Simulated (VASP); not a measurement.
# Ba5Na4Al2O10 in VASP: further runs

Ba5Na4Al2O10 is run at these levels: PBE; tasks: single point.

Everything below comes from runs of VASP 6.6.1. Logs are shortened: lines on timing, memory, paths and dates and some standing lists are left out, and cuts for length are marked.

## (1) The cell of the first run

The cell holds a disordered packing, 21 atoms: a = 6.933 Å, b = 7.215 Å, c = 6.739 Å, α = 90.92°, β = 88.87°, γ = 91.24°.

## (2) Single point, PBE

Input file INCAR:

```
SYSTEM = Ba5Na4Al2O10
ALGO = Normal
EDIFF = 1E-6
ENCUT = 970
GGA = PE
GGA_COMPAT = .False.
ISIF = 2
ISMEAR = -1
ISYM = 0
LASPH = .True.
LCHARG = .False.
LREAL = Auto
LWAVE = .False.
NBANDS = 92
NELM = 120
PREC = Accurate
SIGMA = 0.05
```

Input file KPOINTS:

```
k-points
0
Gamma
  1 1 1
  0 0 0
```

Input file POSCAR:

```
Ba5Na4Al2O10
1.0
    6.9327090000     -0.0765500000      0.0671430000
   -0.0765500000      7.2143380000     -0.0554530000
    0.0671430000     -0.0554530000      6.7389310000
Ba O Al Na
5 10 2 4
Direct
    0.7309021450      0.9132770476      0.2578895658
    0.4259670473      0.6333730872      0.8962680776
    0.9548317638      0.6651128948      0.8294927246
    0.4423970859      0.0850734556      0.6621853987
    0.9496725659      0.1282396717      0.6815483657
    0.1985484926      0.0921512595      0.3745774994
    0.7026230720      0.4089171520      0.8545390154
    0.1101710056      0.4541491623      0.5706268133
    0.4538124029      0.5548737142      0.2906818731
    0.2561533022      0.7875642147      0.6247075237
    0.7053327322      0.8278392188      0.6620870599
    0.6918673165      0.1959221830      0.4060448795
    0.4041472309      0.9516853498      0.0497053836
    0.0966606414      0.7074861359      0.2223458206
    0.9902318943      0.0310093563      0.0339156792
    0.1803211840      0.9535196703      0.1683516601
    0.2337009033      0.6201260943      0.4277035145
    0.7392225533      0.4467207752      0.1605175045
    0.0268331063      0.3097601046      0.2882805109
    0.4109254681      0.2516174483      0.2129726768
    0.6715570131      0.5070529977      0.5374284523
```

Potentials or basis: VASP PAW PBE potentials, release 64 (Ba_sv, O, Al, Na_sv).

Run with:

```sh
$ cat potpaw_PBE.64/Ba_sv/POTCAR potpaw_PBE.64/O/POTCAR potpaw_PBE.64/Al/POTCAR potpaw_PBE.64/Na_sv/POTCAR > POTCAR
$ mpirun -np 1 vasp_gam > vasp.out
```

OUTCAR:

```text
SYSTEM = Ba5Na4Al2O10
   EDIFF = 1E-6
   ENCUT = 970
   GGA = PE
   ISIF = 2
   ISMEAR = -1
   ISYM = 0
   LASPH = .True.
   LREAL = Auto
   NELM = 120
   PREC = Accurate

 ion  position               nearest neighbor table
   1  0.731  0.913  0.258-  12 2.28  15 2.47  13 2.71  11 2.80  14 2.97  16 3.17   9 3.20   4 3.57
                             5 3.58   3 3.71   2 3.79  16 3.89   5 4.43   3 4.59   4 4.72
   2  0.426  0.633  0.896-  10 2.49  13 2.51   7 2.55   9 2.74  11 2.84  21 3.07  18 3.17  14 3.19
                             3 3.32   8 3.36  16 3.39  17 3.45   4 3.64   3 3.69   1 3.79  17 3.80
   3  0.955  0.665  0.829-  11 2.42   7 2.52   8 2.54  10 2.63  14 2.85  15 2.97  21 3.00  18 3.09
                            17 3.31   2 3.32  16 3.44   5 3.50   2 3.69   1 3.71   5 3.98   1 4.59
   4  0.442  0.085  0.662-  10 2.49  12 2.55   6 2.60  11 2.63  13 2.80   7 3.19  20 3.29   5 3.44
                             5 3.53   1 3.57   2 3.64  16 3.92  17 3.94  16 3.95   2 4.24   3 4.63
   5  0.950  0.128  0.682-  15 2.51  12 2.66   6 2.68   8 2.69  11 2.72   7 2.90  19 3.01  10 3.30
                             4 3.44   3 3.50   4 3.53   1 3.58  16 3.92  16 3.98   3 3.98   1 4.43
   6  0.199  0.092  0.375-  16 1.70   4 2.60   5 2.68
   7  0.703  0.409  0.855-   3 2.52   2 2.55   5 2.90   4 3.19
   8  0.110  0.454  0.571-  17 1.75   3 2.54   5 2.69   2 3.36
   9  0.454  0.555  0.291-  17 1.83   2 2.74   1 3.20
  10  0.256  0.788  0.625-  17 1.79   2 2.49   4 2.49   3 2.63   5 3.30
  11  0.705  0.828  0.662-   3 2.42   4 2.63   5 2.72   1 2.80   2 2.84
  12  0.692  0.196  0.406-   1 2.28   4 2.55   5 2.66
  13  0.404  0.952  0.050-  16 1.73   2 2.51   1 2.71   4 2.80
  14  0.097  0.707  0.222-  17 1.82  16 1.89   3 2.85   1 2.97   2 3.19
  15  0.990  0.031  0.034-  16 1.72   1 2.47   5 2.51   3 2.97
  16  0.180  0.954  0.168-   6 1.70  15 1.72  13 1.73  14 1.89  17 3.03   1 3.17   2 3.39   3 3.44
                             1 3.89   5 3.92   4 3.92   4 3.95   5 3.98
  17  0.234  0.620  0.428-   8 1.75  10 1.79  14 1.82   9 1.83  16 3.03   3 3.31   2 3.45   2 3.80
                             4 3.94
  18  0.739  0.447  0.161-   3 3.09   2 3.17
  19  0.027  0.310  0.288-   5 3.01
  20  0.411  0.252  0.213-   4 3.29
  21  0.672  0.507  0.537-   3 3.00   2 3.07

IMPORTANT INFORMATION: All symmetrisations will be switched off!
NOSYMM: (Re-)initialisation of all symmetry stuff for point group C_1.

----------------------------------------------------------------------------------------

                                     Primitive cell

  volume of cell :     336.9542

  direct lattice vectors                    reciprocal lattice vectors
     6.932709000 -0.076550000  0.067143000     0.144274342  0.001519915 -0.001424963
    -0.076550000  7.214338000 -0.055453000     0.001519915  0.138637637  0.001125671
     0.067143000 -0.055453000  6.738931000    -0.001424963  0.001125671  0.148414949

  length of vectors
     6.933456725  7.214957222  6.739493619     0.144289384  0.138650538  0.148426058

  position of ions in fractional coordinates (direct lattice)
     0.730902145  0.913277048  0.257889566
     0.425967047  0.633373087  0.896268078
     0.954831764  0.665112895  0.829492725
     0.442397086  0.085073456  0.662185399
     0.949672566  0.128239672  0.681548366
     0.198548493  0.092151259  0.374577499
[... 13 lines left out ...]
     0.410925468  0.251617448  0.212972677
     0.671557013  0.507052998  0.537428452

  ion indices of the primitive-cell ions
   primitive index   ion index
                 1           1
                 2           2
                 3           3
                 4           4
                 5           5
                 6           6
[... 13 lines left out ...]
                20          20
                21          21

----------------------------------------------------------------------------------------

 KPOINTS: k-points

Automatic generation of k-mesh.
 Grid dimensions read from file:
 generate k-points for:    1    1    1

 Generating k-lattice:

  Cartesian coordinates                     Fractional coordinates (reciprocal lattice)
     0.144274342  0.001519915 -0.001424963     1.000000000 -0.000000000  0.000000000
     0.001519915  0.138637637  0.001125671     0.000000000  1.000000000  0.000000000
    -0.001424963  0.001125671  0.148414949     0.000000000  0.000000000  1.000000000

  Length of vectors
     0.144289384  0.138650538  0.148426058

  Shift w.r.t. Gamma in fractional coordinates (k-lattice)
     0.000000000  0.000000000  0.000000000

 Subroutine IBZKPT returns following result:
 ===========================================

 Found      1 irreducible k-points:

 Following reciprocal coordinates:
            Coordinates               Weight
  0.000000  0.000000  0.000000      1.000000
   k-points           NKPTS =      1   k-points in BZ     NKDIM =      1   number of bands    NBANDS=     92
   number of dos      NEDOS =    301   number of ions     NIONS =     21
   total plane-waves  NPLWV = 392000
   dimension x,y,z NGX =    70 NGY =   80 NGZ =   70
   dimension x,y,z NGXF=   140 NGYF=  160 NGZF=  140
   ions per type =               5  10   2   4
   NGX,Y,Z   is equivalent  to a cutoff of  16.78, 18.43, 17.27 a.u.
   NGXF,Y,Z  is equivalent  to a cutoff of  33.57, 36.87, 34.53 a.u.
 SYSTEM =  Ba5Na4Al2O10
   PREC   = accura    normal or accurate (medium, high low for compatibility)
   ISTART =      0    job   : 0-new  1-cont  2-samecut
   ICHARG =      2    charge: 1-file 2-atom 10-const
   ISPIN  =      1    spin polarized calculation?
   LNONCOLLINEAR =      F non collinear calculations
   LSORBIT =      F    spin-orbit coupling
   LASPH  =      T    aspherical Exc in radial PAW
   ENCUT  =  970.0 eV  71.29 Ry    8.44 a.u.  17.61 18.32 17.11*2*pi/ulx,y,z
   NELM   =    120;   NELMIN=  2; NELMDL= -5     # of ELM steps
   EDIFF  = 0.1E-05   stopping-criterion for ELM
   LREAL  =      T    real-space projection
   EDIFFG = 0.1E-04   stopping-criterion for IOM
   NSW    =      0    number of steps for IOM
   IBRION =     -1    ionic relax: 0-MD 1-quasi-New 2-CG
   NFREE  =      0    steps in history (QN), initial steepest desc. (CG)
   ISIF   =      2    stress and relaxation
   ISYM   =      0    0-nonsym 1-usesym 2-fastsym
   POTIM  = 0.5000    time-step for ionic-motion
   TEBEG  =    0.0;   TEEND  =   0.0 temperature during run
   PSTRESS=    0.0 pullay stress
   NELECT =     152.0000    total number of electrons
   NUPDOWN=      -1.0000    fix difference up-down
   EMIN   =  10.00;   EMAX   =-10.00  energy-range for DOS
   EFERMI =   0.00;   METHOD = LEGACY
   ISMEAR =    -1;   SIGMA  =   0.05  broadening in eV -4-tet -1-fermi 0-gaus
   EFERMI_NEDOS =   21; number of points for ismear=-14 and -15
   IALGO  =     38    algorithm
   IMIX   =      4    mixing-type and parameters
     AMIX     =   0.40;   BMIX     =  1.00
     AMIX_MAG =   1.60;   BMIX_MAG =  1.00
  volume/ion in A,a.u.               =      16.05       108.28
  Fermi-wavevector in a.u.,A,eV,Ry     =   1.255545  2.372637 21.448142  1.576394
  Thomas-Fermi vector in A             =   2.389297
   LORBIT       =      0    0 simple, 1 ext, 2 COOP (PROOUT), +10 PAW based schemes
   GGA     = PE    functional components
   LHFCALC =     F    Hartree Fock is set to
   AEXX    =    0.0000 exact exchange contribution
   IVDW    =     0    specifies the selected vdW correction
   LEPSILON=     F    determine dielectric tensor
   LRPA    =     F    only Hartree local field effects (RPA)
 non-spin polarized calculation
  energy-cutoff  :      970.00
  volume of cell :      336.95
 maximum number of plane-waves:     11565
 NGX is ok and might be reduce to    70
   NGX = 35   NGY = 37   NGZ = 35

 number of electron     152.0000008 magnetization

 Free energy of the ion-electron system (eV)
  ---------------------------------------------------
  ext. energy  EPLUGINS =         0.00000000
  ---------------------------------------------------
  free energy    TOTEN  =      -115.44418746 eV

  energy without entropy =     -115.44418746  energy(sigma->0) =     -115.44418746

 E-fermi :   3.5422     XC(G=0):  -9.6313

 val. band max:        2.4219429015   @ k =   0.0000   0.0000   0.0000
 cond. band min:       4.6574262862   @ k =   0.0000   0.0000   0.0000
 fundamental gap:      2.2354833847
 Fermi energy:         3.5422361158

 k-point     1 :       0.0000    0.0000    0.0000
  band No.  band energies     occupation
      1     -49.2508      2.00000
      2     -48.7836      2.00000
      3     -48.1527      2.00000
      4     -48.0033      2.00000
      5     -23.3390      2.00000
      6     -23.1588      2.00000
[... 80 lines left out ...]
     87       8.3833      0.00000
     88       8.4510      0.00000
 [bands above 88 left out]

------------------------ aborting loop because EDIFF is reached ----------------------------------------

  FORCE on cell =-STRESS in cart. coord.  units (eV):
  Direction    XX          YY          ZZ          XY          YZ          ZX
  --------------------------------------------------------------------------------------
  -------------------------------------------------------------------------------------
  Total       22.5100076     19.9170444     20.0878918     -2.1138392      0.6014521      2.2006909
  in kB      107.0324088     94.7031774     95.5155361    -10.0510538      2.8598333     10.4640233
  external PRESSURE =      99.0837074 kB  Pullay stress =       0.0000000 kB

 VOLUME and BASIS-vectors are now :
 -----------------------------------------------------------------------------
  energy-cutoff  :      970.00
  volume of cell :      336.95
      direct lattice vectors                 reciprocal lattice vectors
     6.932709000 -0.076550000  0.067143000     0.144274342  0.001519915 -0.001424963
    -0.076550000  7.214338000 -0.055453000     0.001519915  0.138637637  0.001125671
     0.067143000 -0.055453000  6.738931000    -0.001424963  0.001125671  0.148414949

 POSITION                                       TOTAL-FORCE (eV/Angst)
 -----------------------------------------------------------------------------------
      5.01454      6.51844      1.73633        -0.893687     -1.545665     -0.429437
      2.96480      4.48706      6.03337         0.063832     -0.017544      0.031105
      6.62435      4.67926      5.61712         0.266038      0.639953      0.038914
      3.10496      0.54316      4.48741         0.018792      0.322325      0.681432
      6.61975      0.81467      4.64956        -0.225502      0.274759      0.372586
      1.39457      0.62884      2.53247        -0.133093      0.062565      0.976546
[... 13 lines left out ...]
      2.84386      1.77199      1.44885         0.965328      0.171512     -0.087885
      4.65298      3.57684      3.63867        -0.214463     -0.150100     -0.015022
 -----------------------------------------------------------------------------------
    total drift:                               -0.055064      0.070312      0.044007

  FREE ENERGIE OF THE ION-ELECTRON SYSTEM (eV)
  ---------------------------------------------------
  free  energy   TOTEN  =      -115.4441874596 eV

  energy  without entropy=     -115.4441874587  energy(sigma->0) =     -115.44418746
```

It took 1.8 min on 1 thread of Intel Xeon Platinum 8488C (Sapphire Rapids), shared host; peak memory 0.77 GiB.

What came out:

| Quantity | Value |
| --- | --- |
| Free energy | -115.4442 eV |
| Pressure | 9.9 GPa |
| Largest force | 1.997 eV/Å |

Forces in eV/Å, atoms in the order of the input:
```
Ba  -0.894 -1.546 -0.429
Ba   0.064 -0.018  0.031
Ba   0.266  0.640  0.039
Ba   0.019  0.322  0.681
Ba  -0.226  0.275  0.373
O   -0.133  0.063  0.977
O   -0.056 -0.480 -0.297
O   -0.182 -0.863 -0.231
O   -0.472 -0.040  0.593
O   -0.291 -0.321 -0.593
O   -0.076 -0.152 -0.082
O    0.395  1.958 -0.004
O    0.684  0.570 -0.338
O   -0.291 -0.062 -0.029
O   -0.122  0.621 -0.723
Al   0.167 -1.720  0.281
Al   1.209  1.236 -0.354
Na  -0.449 -0.424  0.516
Na  -0.364 -0.082 -0.308
Na   0.965  0.172 -0.088
Na  -0.214 -0.150 -0.015
```

Levels at points of the mesh, in eV from the Fermi level:
| k point | band 74 | band 75 | band 76 | band 77 | band 78 | band 79 |
| --- | --- | --- | --- | --- | --- | --- |
| (0.00, 0.00, 0.00) | -1.59 | -1.37 | -1.12 | 1.12 | 2.58 | 2.74 |

Caveat: the k points lie up to 0.93 Å⁻¹ apart; the atoms stand as in a frame of molecular dynamics; spin-orbit coupling is left out, which moves the levels of the heavy elements.

## (3) Single point, PBE

Input file INCAR:

```
SYSTEM = Ba5Na4Al2O10
PREC = Accurate
ENCUT = 970
EDIFF = 1E-6
ISMEAR = -1
SIGMA = 0.2111
LREAL = Auto
LASPH = .TRUE.
NELM = 120
ALGO = Normal
ISIF = 2
LWAVE = .FALSE.
LCHARG = .TRUE.
GGA = PE
LELF = .TRUE.
LVHAR = .TRUE.
NBANDS = 92
ISYM = 0
GGA_COMPAT = .FALSE.
```

Input file KPOINTS:

```
regular mesh
0
G
  1 1 1
  0 0 0
```

Input file POSCAR:

```
Ba5Na4Al2O10
1.0
    6.9327090000     -0.0765500000      0.0671430000
   -0.0765500000      7.2143380000     -0.0554530000
    0.0671430000     -0.0554530000      6.7389310000
Ba O Al Na
5 10 2 4
Direct
    0.6861590798      0.9678258067      0.1124739317
    0.3945941395      0.6839141110      0.8478960320
    1.0019399898      0.7659631883      0.7509211327
    0.4300379964      0.1258524415      0.6739156187
    0.9512414387      0.2381432482      0.5998656988
    1.1568830623      0.1632650353      0.2779786492
    0.7349409509      0.4903179208      0.8313613034
    0.1643109087      0.5037036804      0.5683660439
    0.4883044606      0.6082947094      0.2180753209
    0.2690277949      0.8365004723      0.5325603018
    0.7193283740     -0.0718718840      0.7058653106
    0.6597152148      0.1915272125      0.3313048464
    0.3550846864      0.9635085523      0.0614327389
    0.0585057011      0.7255941724      0.1625520614
    0.0216403798      1.0980558535      0.9201215284
    0.0986978740     -0.0132729933      0.1413596758
    0.2724613169      0.6712420594      0.3502458351
    0.7229748796      0.4296784819      0.1864294587
   -0.0052867983      0.3874580267      1.0442152741
    0.3774155974      0.3410824385      0.2701897718
    0.7125741500      0.6747799845      0.4827932217
```

Potentials or basis: VASP PAW PBE potentials, release 64 (Ba_sv, O, Al, Na_sv).

Run with:

```sh
$ cat potpaw_PBE.64/Ba_sv/POTCAR potpaw_PBE.64/O/POTCAR potpaw_PBE.64/Al/POTCAR potpaw_PBE.64/Na_sv/POTCAR > POTCAR
$ mpirun -np 1 vasp_gam > vasp.out
```

Run time: 3.3 min. Hardware: 1 thread of Intel Xeon Platinum 8259CL at 2.50GHz (Skylake/Cascade Lake), shared host; peak memory 0.76 GiB.

It converged, with:

```yaml
Free_energy: -109.1092 eV
Pressure: 12.7 GPa
Largest_force: 4.986 eV/Å
```

Forces on the atoms (eV/Å):
```
Ba   0.201 -1.941 -0.535
Ba   3.831 -2.334  0.429
Ba  -3.241  0.011  1.373
Ba   0.441  0.974 -0.474
Ba  -1.741 -0.756 -0.542
O   -1.951  2.702  3.708
O    0.134 -0.258 -0.211
O    1.885  0.272 -2.262
O   -1.138  0.776  1.569
O    1.177  1.975 -0.603
O   -1.931 -0.116 -1.072
O   -0.295  1.631  2.456
O   -0.596 -0.482 -1.478
O    0.550  0.020  1.094
O   -0.224 -0.410  0.521
Al   3.684 -1.721 -2.785
Al  -1.439  0.302  0.077
Na  -0.341  1.014 -1.058
Na   1.102 -0.330 -0.394
Na   0.611 -1.320  0.067
Na  -0.719 -0.010  0.118
```

Stress tensor (GPa, compression positive):
```
14.03 -0.45  3.18
-0.45 14.52  4.76
 3.18  4.76  9.54
```

Levels at points of the mesh, in eV from the Fermi level:
```tsv
k point	band 72	band 73	band 74	band 75	band 76	band 77	band 78	band 79	band 80	band 81
(0.00, 0.00, 0.00)	-1.38	-1.32	-1.13	-1.07	-0.89	0.73	2.35	2.83	3.05	3.29
```

Caveat: the k points lie up to 0.93 Å⁻¹ apart; the atoms stand as in a frame of molecular dynamics; spin-orbit coupling is left out, which moves the levels of the heavy elements.

A second look at the settings:

There is a fault in the input of the VASP runs behind these results. LREAL evaluates the projectors on a real-space grid. That approximation is meant to save time in large cells, and LREAL = .FALSE. avoids its error.

The runs in the next table were repeated with the change shown and all else as before.

| run | change | quantity | first run | second run |
| --- | --- | --- | --- | --- |
| Ba5Na4Al2O10, PBE, 1×1×1 mesh, SIGMA 0.2111, LELF .TRUE., LVHAR .TRUE. | LREAL Auto → .FALSE. | pressure (GPa) | 12.70 | 12.83 |
| Ba5Na4Al2O10, PBE, 1×1×1 mesh, SIGMA 0.05 | LREAL Auto → .FALSE. | pressure (GPa) | 9.91 | 10.04 |

The values in the table hardly move, which could only be known by checking.

All runs used VASP 6.6.1, the later ones in a build with local bug fixes that don't change this comparison. The second runs took 149 s to 183 s each on one core of an Intel Xeon, on a shared host.
